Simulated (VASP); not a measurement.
A run of VASP 6.6.1 is set up as follows.

INCAR

```
SYSTEM = Eu3Si
  PREC = Accurate
  ENCUT = 520
  EDIFF = 1E-6
  ISMEAR = 0
  SIGMA = 0.05
  LREAL = .False.
  LASPH = .True.
  NELM = 150
  ALGO = Normal
  ISIF = 2
  LWAVE = .False.
  LCHARG = .False.
  ISPIN = 2
  MAGMOM = 7.81 7.81 7.81 -0.2
  LORBIT = 11
  LMAXMIX = 6
  LDAU = .True.
  LDAUTYPE = 2
  LDAUL = 3 -1
  LDAUU = 6 0
  LDAUJ = 0 0
  LDAUPRINT = 1
  GGA = PE
  NBANDS = 40
```

File KPOINTS:

```
Automatic mesh
0
Gamma
  6 6 6
  0 0 0
```

The input POSCAR:

```
Eu3Si
1.0
    5.1146814411      0.0000000000      0.0000000000
    0.0000000000      5.1146814411      0.0000000000
    0.0000000000      0.0000000000      5.1146814411
Eu Si
3 1
Direct
    0.0000000000      0.5000000000      0.5000000000
    0.5000000000      0.5000000000      0.0000000000
    0.5000000000      0.0000000000      0.5000000000
    0.0000000000      0.0000000000      0.0000000000
```

Potentials or basis: VASP PAW PBE potentials, release 64 (Eu, Si).

Launch:

```console
$ cat potpaw_PBE.64/Eu/POTCAR potpaw_PBE.64/Si/POTCAR > POTCAR
$ mpirun -np 1 vasp_std > vasp.out
```

Q: Estimate the net moment.

A: 21.66 μB per cell.

Q: Predict the pressure.

A: -1.6 GPa.

Q: Predict the site moments.

A: Eu +6.80; Si -0.09 μB.

Eigenvalues of the final occupation matrices:
```csv
site,spin,trace,eigenvalues
site 1 f,1,6.82,0.97 0.97 0.97 0.97 0.98 0.98 0.98
site 1 f,2,0.00,0.00 0.00 0.00 0.00 0.00 0.00 0.00
site 2 f,1,6.82,0.97 0.97 0.97 0.97 0.98 0.98 0.98
site 2 f,2,0.00,0.00 0.00 0.00 0.00 0.00 0.00 0.00
site 3 f,1,6.82,0.97 0.97 0.97 0.97 0.98 0.98 0.98
site 3 f,2,0.00,0.00 0.00 0.00 0.00 0.00 0.00 0.00
```

Caveat: the highest band isn't always empty, so the run may have too few bands; spin-orbit coupling is left out, which moves the levels of the heavy elements.

The PBE+U single point behind this (4 atoms in its input) took 11 min of wall time on one MPI rank of Intel Xeon (Emerald Rapids). The host was shared, so the time is rough.

A second look at the settings:

There is a warning in the output of the VASP run above:

```
Your highest band is occupied at some k-points! Unless you are
performing a calculation for an insulator or semiconductor, without
unoccupied bands, you have included TOO FEW BANDS!! Please increase
the parameter NBANDS in file INCAR to ensure that the highest band
is unoccupied at all k-points. It is always recommended to include
a few unoccupied bands to accelerate the convergence of
molecular-dynamics runs (even for insulators or semiconductors),
since the presence of unoccupied bands improves wavefunction
prediction and helps to suppress 'band-crossings'.
```

With 40 bands the highest one wasn't always empty. A run without an empty band can't tell whether further states should be occupied, and if they should, its results are off.

The run was repeated with this line in the INCAR, all else as before:

```
NBANDS = 56
```

The warning no longer appears.

|  | first run | second run |
| --- | --- | --- |
| pressure (GPa) | -1.57 | -1.57 |
| size of the cell's net moment (μB) | 21.66 | 21.66 |

Here the values hardly move, which could only be known by checking.

Both runs used VASP 6.6.1, the later one in a build with local bug fixes. The second took 292 s on one core of an Intel Xeon 6975P-C, on a shared host.
